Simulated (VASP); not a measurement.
# MgO (Periclase) (Fm-3m) in VASP: further runs

The runs below take MgO (Periclase) through relaxation of cell and atoms, single point, with LDA, PBEsol, r2SCAN+rVV10.

Everything below comes from runs of VASP 6.6.1. Logs are shortened: lines on timing, memory, paths and dates and some standing lists are left out, and cuts for length are marked.

**What was measured.**

“Electronic structure of alkaline earth and post-transition metal oxides”, 2009, arxiv:0908.1581 quotes, for a bulk crystal of MgO: band gap 7.83 eV.

The runs below are set against these values where they give the same quantity.

**1. The cell of the first run**

It takes space group Fm-3m (No. 225, cubic). Conventional cell: a = 4.217 Å, b = 4.217 Å, c = 4.217 Å, α = 90.00°, β = 90.00°, γ = 90.00°. Mg (site symmetry m-3m) has 6 O at 2.11 Å within 2.8 Å. Within 2.8 Å of O (site symmetry m-3m) lie 6 Mg at 2.11 Å.

**2. Relaxation of cell and atoms, LDA**

Input file INCAR:

```
SYSTEM = MgO
PREC = Accurate ; ENCUT = 600
EDIFF = 1E-6 ; ISMEAR = 0
SIGMA = 0.01 ; LREAL = .False.
LASPH = .True. ; NELM = 100
ALGO = Normal ; ISIF = 3
LWAVE = .False. ; LCHARG = .False.
GGA = CA ; IBRION = 2
NSW = 80 ; EDIFFG = -0.01
```

Input file KPOINTS:

```
regular mesh
0
Gamma
  8 8 8
  0 0 0
```

Input file POSCAR:

```
MgO
1.0
    0.0000000000      2.1085000000      2.1085000000
    2.1085000000      0.0000000000      2.1085000000
    2.1085000000      2.1085000000      0.0000000000
Mg O
1 1
Direct
    0.0000000000      0.0000000000      0.0000000000
    0.5000000000      0.5000000000      0.5000000000
```

Potentials or basis: VASP PAW LDA potentials, release 64 (Mg, O).

Command:

```
cat potpaw_LDA.64/Mg/POTCAR potpaw_LDA.64/O/POTCAR > POTCAR
mpirun -np 1 vasp_std > vasp.out
```

OUTCAR:

```text
SYSTEM = MgO
   PREC = Accurate
   ENCUT = 600
   EDIFF = 1E-6
   ISMEAR = 0
   LREAL = .False.
   LASPH = .True.
   NELM = 100
   ISIF = 3
   GGA = CA
   IBRION = 2
   NSW = 80
   EDIFFG = -0.01

 ion  position               nearest neighbor table
   1  0.000  0.000  0.000-   2 2.11   2 2.11   2 2.11   2 2.11   2 2.11   2 2.11
   2  0.500  0.500  0.500-   1 2.11   1 2.11   1 2.11   1 2.11   1 2.11   1 2.11

  LATTYP: Found a face centered cubic cell.
 ALAT       =     4.2170000000

  Lattice vectors:

 A1 = (   0.0000000000,   2.1085000000,   2.1085000000)
 A2 = (   2.1085000000,   0.0000000000,   2.1085000000)
 A3 = (   2.1085000000,   2.1085000000,   0.0000000000)

Analysis of symmetry for initial positions (statically):
=====================================================================
 Subroutine PRICEL returns:
 Original cell was already a primitive cell.

 Routine SETGRP: Setting up the symmetry group for a
 face centered cubic supercell.

 Subroutine GETGRP returns: Found 48 space group operations
 (whereof 48 operations were pure point group operations)
 out of a pool of 48 trial point group operations.

The static configuration has the point symmetry O_h .

Analysis of symmetry for dynamics (positions and initial velocities):
=====================================================================
 Subroutine PRICEL returns:
 Original cell was already a primitive cell.

 Routine SETGRP: Setting up the symmetry group for a
 face centered cubic supercell.

 Subroutine GETGRP returns: Found 48 space group operations
 (whereof 48 operations were pure point group operations)
 out of a pool of 48 trial point group operations.

The dynamic configuration has the point symmetry O_h .

 Subroutine INISYM returns: Found 48 space group operations
 (whereof 48 operations are pure point group operations),
 and found     1 'primitive' translations

----------------------------------------------------------------------------------------

                                     Primitive cell

  volume of cell :      18.7478

  direct lattice vectors                    reciprocal lattice vectors
     0.000000000  2.108500000  2.108500000    -0.237135404  0.237135404  0.237135404
     2.108500000  0.000000000  2.108500000     0.237135404 -0.237135404  0.237135404
     2.108500000  2.108500000  0.000000000     0.237135404  0.237135404 -0.237135404

  length of vectors
     2.981869296  2.981869296  2.981869296     0.410730569  0.410730569  0.410730569

  position of ions in fractional coordinates (direct lattice)
     0.000000000  0.000000000  0.000000000
     0.500000000  0.500000000  0.500000000

  ion indices of the primitive-cell ions
   primitive index   ion index
                 1           1
                 2           2

----------------------------------------------------------------------------------------

 KPOINTS: regular mesh

Automatic generation of k-mesh.
 Grid dimensions read from file:
 generate k-points for:    8    8    8

 Generating k-lattice:

  Cartesian coordinates                     Fractional coordinates (reciprocal lattice)
    -0.029641926  0.029641926  0.029641926     0.125000000  0.000000000  0.000000000
     0.029641926 -0.029641926  0.029641926     0.000000000  0.125000000  0.000000000
     0.029641926  0.029641926 -0.029641926     0.000000000  0.000000000  0.125000000

  Length of vectors
     0.051341321  0.051341321  0.051341321

  Shift w.r.t. Gamma in fractional coordinates (k-lattice)
     0.000000000  0.000000000  0.000000000

 Subroutine IBZKPT returns following result:
 ===========================================

 Found     29 irreducible k-points:

 Following reciprocal coordinates:
            Coordinates               Weight
  0.000000  0.000000  0.000000      1.000000
  0.125000  0.000000  0.000000      8.000000
  0.250000  0.000000  0.000000      8.000000
  0.375000  0.000000  0.000000      8.000000
  0.500000  0.000000  0.000000      4.000000
  0.125000  0.125000  0.000000      6.000000
[... 16 lines left out ...]
  0.500000  0.250000  0.125000     48.000000
 -0.375000  0.250000  0.125000     24.000000
 [... further k-points ...]
   k-points           NKPTS =     29   k-points in BZ     NKDIM =     29   number of bands    NBANDS=      8
   number of dos      NEDOS =    301   number of ions     NIONS =      2
   total plane-waves  NPLWV =  13824
   dimension x,y,z NGX =    24 NGY =   24 NGZ =   24
   dimension x,y,z NGXF=    48 NGYF=   48 NGZF=   48
   ions per type =               1   1
   NGX,Y,Z   is equivalent  to a cutoff of  13.38, 13.38, 13.38 a.u.
   NGXF,Y,Z  is equivalent  to a cutoff of  26.76, 26.76, 26.76 a.u.
 SYSTEM =  MgO
   PREC   = accura    normal or accurate (medium, high low for compatibility)
   ISTART =      0    job   : 0-new  1-cont  2-samecut
   ICHARG =      2    charge: 1-file 2-atom 10-const
   ISPIN  =      1    spin polarized calculation?
   LNONCOLLINEAR =      F non collinear calculations
   LSORBIT =      F    spin-orbit coupling
   LASPH  =      T    aspherical Exc in radial PAW
   ENCUT  =  600.0 eV  44.10 Ry    6.64 a.u.   5.96  5.96  5.96*2*pi/ulx,y,z
   NELM   =    100;   NELMIN=  2; NELMDL= -5     # of ELM steps
   EDIFF  = 0.1E-05   stopping-criterion for ELM
   LREAL  =      F    real-space projection
   EDIFFG = -.1E-01   stopping-criterion for IOM
   NSW    =     80    number of steps for IOM
   IBRION =      2    ionic relax: 0-MD 1-quasi-New 2-CG
   NFREE  =      1    steps in history (QN), initial steepest desc. (CG)
   ISIF   =      3    stress and relaxation
   ISYM   =      2    0-nonsym 1-usesym 2-fastsym
   POTIM  = 0.5000    time-step for ionic-motion
   TEBEG  =    0.0;   TEEND  =   0.0 temperature during run
   PSTRESS=    0.0 pullay stress
   NELECT =       8.0000    total number of electrons
   NUPDOWN=      -1.0000    fix difference up-down
   EMIN   =  10.00;   EMAX   =-10.00  energy-range for DOS
   EFERMI =   0.00;   METHOD = LEGACY
   ISMEAR =     0;   SIGMA  =   0.01  broadening in eV -4-tet -1-fermi 0-gaus
   EFERMI_NEDOS =   21; number of points for ismear=-14 and -15
   IALGO  =     38    algorithm
   IMIX   =      4    mixing-type and parameters
     AMIX     =   0.40;   BMIX     =  1.00
     AMIX_MAG =   1.60;   BMIX_MAG =  1.00
  volume/ion in A,a.u.               =       9.37        63.26
  Fermi-wavevector in a.u.,A,eV,Ry     =   1.232503  2.329092 20.668107  1.519063
  Thomas-Fermi vector in A             =   2.367270
   LORBIT       =      0    0 simple, 1 ext, 2 COOP (PROOUT), +10 PAW based schemes
   GGA     = CA    functional components
   LHFCALC =     F    Hartree Fock is set to
   AEXX    =    0.0000 exact exchange contribution
   IVDW    =     0    specifies the selected vdW correction
   LEPSILON=     F    determine dielectric tensor
   LRPA    =     F    only Hartree local field effects (RPA)
 conjugate gradient relaxation of ions
 non-spin polarized calculation
 Gauss-broadening in eV      SIGMA  =   0.01
  energy-cutoff  :      600.00
  volume of cell :       18.75
 maximum number of plane-waves:       638
   NGX = 11   NGY = 11   NGZ = 11

--------------------------------------- Ionic step        1  -------------------------------------------

 number of electron       8.0000005 magnetization

 Free energy of the ion-electron system (eV)
  ---------------------------------------------------
  ext. energy  EPLUGINS =         0.00000000
  ---------------------------------------------------
  free energy    TOTEN  =       -13.42485431 eV

  energy without entropy =      -13.42485431  energy(sigma->0) =      -13.42485431

------------------------ aborting loop because EDIFF is reached ----------------------------------------

  FORCE on cell =-STRESS in cart. coord.  units (eV):
  Direction    XX          YY          ZZ          XY          YZ          ZX
  --------------------------------------------------------------------------------------
  -------------------------------------------------------------------------------------
  Total       -0.9897859     -0.9897859     -0.9897859      0.0000000      0.0000000      0.0000000
  in kB      -84.5864965    -84.5864965    -84.5864965      0.0000000      0.0000000      0.0000000
  external PRESSURE =     -84.5864965 kB  Pullay stress =       0.0000000 kB
[... 57 lines left out ...]
  energy  without entropy=      -13.4476833343  energy(sigma->0) =      -13.44768333

--------------------------------------- Ionic step        3  -------------------------------------------

 number of electron       7.9999999 magnetization

 Free energy of the ion-electron system (eV)
  ---------------------------------------------------
  ext. energy  EPLUGINS =         0.00000000
  ---------------------------------------------------
  free energy    TOTEN  =       -13.45158368 eV

  energy without entropy =      -13.45158368  energy(sigma->0) =      -13.45158368

 E-fermi :   3.3159     XC(G=0): -11.8321

 val. band max:        3.2630065221   @ k =   0.0000   0.0000   0.0000
 cond. band min:       8.4182812901   @ k =   0.0000   0.0000   0.0000
 fundamental gap:      5.1552747681
 Fermi energy:         3.3159134473

 k-point     1 :       0.0000    0.0000    0.0000
  band No.  band energies     occupation
      1     -14.0045      2.00000
      2       3.2630      2.00000
      3       3.2630      2.00000
      4       3.2630      2.00000
      5       8.4183      0.00000
      6      19.0592      0.00000
      7      19.0592      0.00000
      8      19.0592      0.00000
[... 243 lines left out ...]
 k-point    24 :      -0.3750    0.2500    0.1250
  band No.  band energies     occupation
      1     -12.3488      2.00000
      2      -1.0101      2.00000
      3       1.1764      2.00000
      4       2.1873      2.00000
      5      13.1132      0.00000
      6      15.7237      0.00000
      7      16.9990      0.00000
      8      20.4575      0.00000

 [... further k-points ...]
[... 5 lines left out ...]
  --------------------------------------------------------------------------------------
  -------------------------------------------------------------------------------------
  Total        0.0022497      0.0022497      0.0022497      0.0000000      0.0000000      0.0000000
  in kB        0.2027089      0.2027089      0.2027089      0.0000000      0.0000000      0.0000000
  external PRESSURE =       0.2027089 kB  Pullay stress =       0.0000000 kB
[... 17 lines left out ...]
  FREE ENERGIE OF THE ION-ELECTRON SYSTEM (eV)
  ---------------------------------------------------
  free  energy   TOTEN  =       -13.4515836798 eV

  energy  without entropy=      -13.4515836798  energy(sigma->0) =      -13.45158368

 reached required accuracy - stopping structural energy minimisation
```

It took 5.7 s on 1 thread of Intel Xeon Platinum 8375C at 2.90GHz (Ice Lake), shared host; peak memory 0.14 GiB.

What came out:

- Free energy: -13.4516 eV
- Relaxed volume: 8.89 Å³/atom
- Relaxed cell: a = 2.930 Å, b = 2.930 Å, c = 2.930 Å, α = 60.00°, β = 60.00°, γ = 60.00°
- Space group after relaxing (to 0.05 Å): Fm-3m (No. 225)
- Energy gained by relaxing: 13.4 meV/atom
- Ionic steps: 3
- Pressure after relaxing: 0.0 GPa
- Band gap on the k mesh: 5.16 eV, direct

The path:
| step | energy change (eV) | largest force (eV/Å) | pressure (GPa) | volume (Å³) |
| --- | --- | --- | --- | --- |
| 1 | 0.0000 | 0.0000 | -8.46 | 18.75 |
| 2 | -0.0228 | 0.0000 | 3.67 | 17.44 |
| 3 | -0.0267 | 0.0000 | 0.02 | 17.78 |

Final structure:
```
CELL_PARAMETERS angstrom
0.00000 2.07163 2.07163
2.07163 0.00000 2.07163
2.07163 2.07163 0.00000
ATOMIC_POSITIONS crystal
Mg 0.00000 0.00000 0.00000
O 0.50000 0.50000 0.50000
```

Levels at points of the mesh, in eV from the valence-band top:
```tsv
k point	band 2	band 3	band 4	band 5	band 6	band 7
(0.00, 0.00, 0.00)	0.00	0.00	0.00	5.16	15.80	15.80
(0.50, 0.00, 0.00)	-4.92	-0.72	-0.72	8.05	12.96	16.51
(0.50, 0.50, 0.00)	-4.36	-1.44	-1.44	8.94	10.25	13.42
```

**3. Relaxation of cell and atoms, PBEsol**

Input file INCAR:

```
PREC = Accurate
ENCUT = 600
EDIFF = 1E-7
ISMEAR = 0
SIGMA = 0.01
LREAL = F
LASPH = T
NELM = 100
ALGO = Normal
ISIF = 3
LWAVE = F
LCHARG = F
GGA = PS
IBRION = 2
NSW = 80
EDIFFG = -0.01
```

Input file KPOINTS:

```
Automatic mesh
0
Gamma
  8 8 8
```

POSCAR is that of step 2.

Potentials or basis: VASP PAW PBE potentials, release 64 (Mg, O).

Command:

```
cat potpaw_PBE.64/Mg/POTCAR potpaw_PBE.64/O/POTCAR > POTCAR
mpirun -np 1 vasp_std > vasp.out
```

Wall time 7.5 s (1 thread of Intel Xeon Platinum 8375C at 2.90GHz (Ice Lake), shared host); peak memory 0.14 GiB.

Results (log left out):

```yaml
Free_energy: -12.5157 eV
Relaxed_volume: 9.31 Å³/atom
Relaxed_cell: a = 2.975 Å, b = 2.975 Å, c = 2.975 Å, α = 60.00°, β = 60.00°, γ = 60.00°
Space_group_after_relaxing_to_0.05_Å: Fm-3m (No. 225)
Energy_gained_by_relaxing: 0.2 meV/atom
Ionic_steps: 3
Pressure_after_relaxing: 0.0 GPa
Band_gap_on_the_k_mesh: 4.67 eV, direct
```

The path:
| step | energy change (eV) | largest force (eV/Å) | pressure (GPa) | volume (Å³) |
| --- | --- | --- | --- | --- |
| 1 | 0.0000 | 0.0000 | -1.04 | 18.75 |
| 2 | -0.0004 | 0.0000 | 0.36 | 18.58 |
| 3 | -0.0004 | 0.0000 | 0.00 | 18.63 |

Final structure:
```
Mg O
1.0
     0.00000    2.10390    2.10390
     2.10390    0.00000    2.10390
     2.10390    2.10390    0.00000
Mg O
1 1
Direct
  0.00000 0.00000 0.00000
  0.50000 0.50000 0.50000
```

Levels at points of the mesh, in eV from the valence-band top:
| k point | band 1 | band 2 | band 3 | band 4 | band 5 | band 6 | band 7 | band 8 |
| --- | --- | --- | --- | --- | --- | --- | --- | --- |
| (0.00, 0.00, 0.00) | -17.22 | 0.00 | 0.00 | 0.00 | 4.67 | 15.65 | 15.65 | 15.65 |
| (0.50, 0.00, 0.00) | -15.90 | -4.69 | -0.67 | -0.67 | 7.77 | 12.54 | 16.21 | 16.21 |
| (0.50, 0.50, 0.00) | -15.63 | -4.16 | -1.37 | -1.37 | 8.93 | 9.91 | 13.00 | 18.89 |

Caveat: the PAW data sets were made with another functional, which shifts forces and pressure a little. As with any semilocal functional, this PBEsol gap is likely too small.

(Part 1 of 2 ends here.)
